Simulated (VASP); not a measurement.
Write the native input for VASP 6.6.1 that does the following.

| Quantity | Value |
| --- | --- |
| Task | single point |
| Functional | PBE |
| Potentials or basis | VASP PAW PBE potentials, release 64 (Ga_d, Sn_d, Se) |
| Cutoff | 520 eV |
| k mesh | 7 × 7 × 2 |
| Occupations | gaussian, width 0.15 eV |
| Spin | no spin polarisation |
| Further INCAR settings | PREC = Normal; LREAL = Auto; ALGO = Fast; EDIFF = 1e-05 |

The structure of Ga2SnSe lies in POSCAR:

```
Ga2SnSe
1.0
    3.9439430000      0.0000000000      0.0000000000
   -1.9719720000      3.4155550000      0.0000000000
    0.0000000000      0.0000000000     16.3682600000
Ga Sn Se
4 2 2
Direct
    0.0000000000      0.0000000000      0.0753750000
    0.0000000000      0.0000000000      0.9246250000
    0.3333330000      0.6666670000      0.4611690000
    0.6666670000      0.3333330000      0.5388310000
    0.3333330000      0.6666670000      0.6423020000
    0.6666670000      0.3333330000      0.3576980000
    0.3333330000      0.6666670000      0.1434730000
    0.6666670000      0.3333330000      0.8565270000
```

The cell was built by a generator and needn't be a form met in nature.

The input as run:

INCAR

```
ALGO = Fast
EDIFF = 1E-5
ENCUT = 520
GGA = PE
ISIF = 2
ISMEAR = 0
LASPH = T
LCHARG = F
LREAL = Auto
LWAVE = F
NELM = 80
PREC = Normal
SIGMA = 0.15
```

KPOINTS

```
k-points
0
Gamma
  7 7 2
```

Potentials or basis: VASP PAW PBE potentials, release 64 (Ga_d, Sn_d, Se).

Launch:

```bash
$ cat potpaw_PBE.64/Ga_d/POTCAR potpaw_PBE.64/Sn_d/POTCAR potpaw_PBE.64/Se/POTCAR > POTCAR
$ mpirun -np 1 vasp_std > vasp.out
```

It gave:

- Pressure: 0.2 GPa
- Largest force: 0.054 eV/Å
- Band gap on the k mesh: none (metal or under the smearing width)

Caveat: this functional lacks dispersion, which binds the layers, so the pressure and a relaxed spacing across them are unreliable.

Run time: 2.6 min on 1 thread of Intel(R) Xeon(R) Platinum 8259CL CPU @ 2.50GHz (Skylake/Cascade Lake), with other jobs on the host, peak memory 0.29 GiB.

A closer look at the VASP input:

The output of the VASP run above holds a warning:

```
You have a (more or less) 'small supercell' and for smaller cells
it is recommended to use the reciprocal-space projection scheme!
The real-space optimization is not efficient for small cells and it
is also less accurate ...
Therefore, set LREAL=.FALSE. in the INCAR file.
```

LREAL = Auto evaluates the projectors on a real-space grid. That approximation is meant to save time in large cells, and LREAL = .FALSE. avoids its error.

The run was repeated with this line in the INCAR, all else as before:

```
LREAL = .FALSE.
```

The warning no longer appears.

|  | first run | second run |
| --- | --- | --- |
| largest force on an atom (eV/Å) | 0.054 | 0.017 |

With the change the largest force falls by 0.037 eV/Å. As far as this setting goes, the second run's values are the better ones. The other settings and the input cell are as before, and weren't tested.

Both runs used VASP 6.6.1, the later one in a build with local bug fixes that don't change this comparison. The second took 84 s on one core of an Intel Xeon 6975P-C, on a shared host.
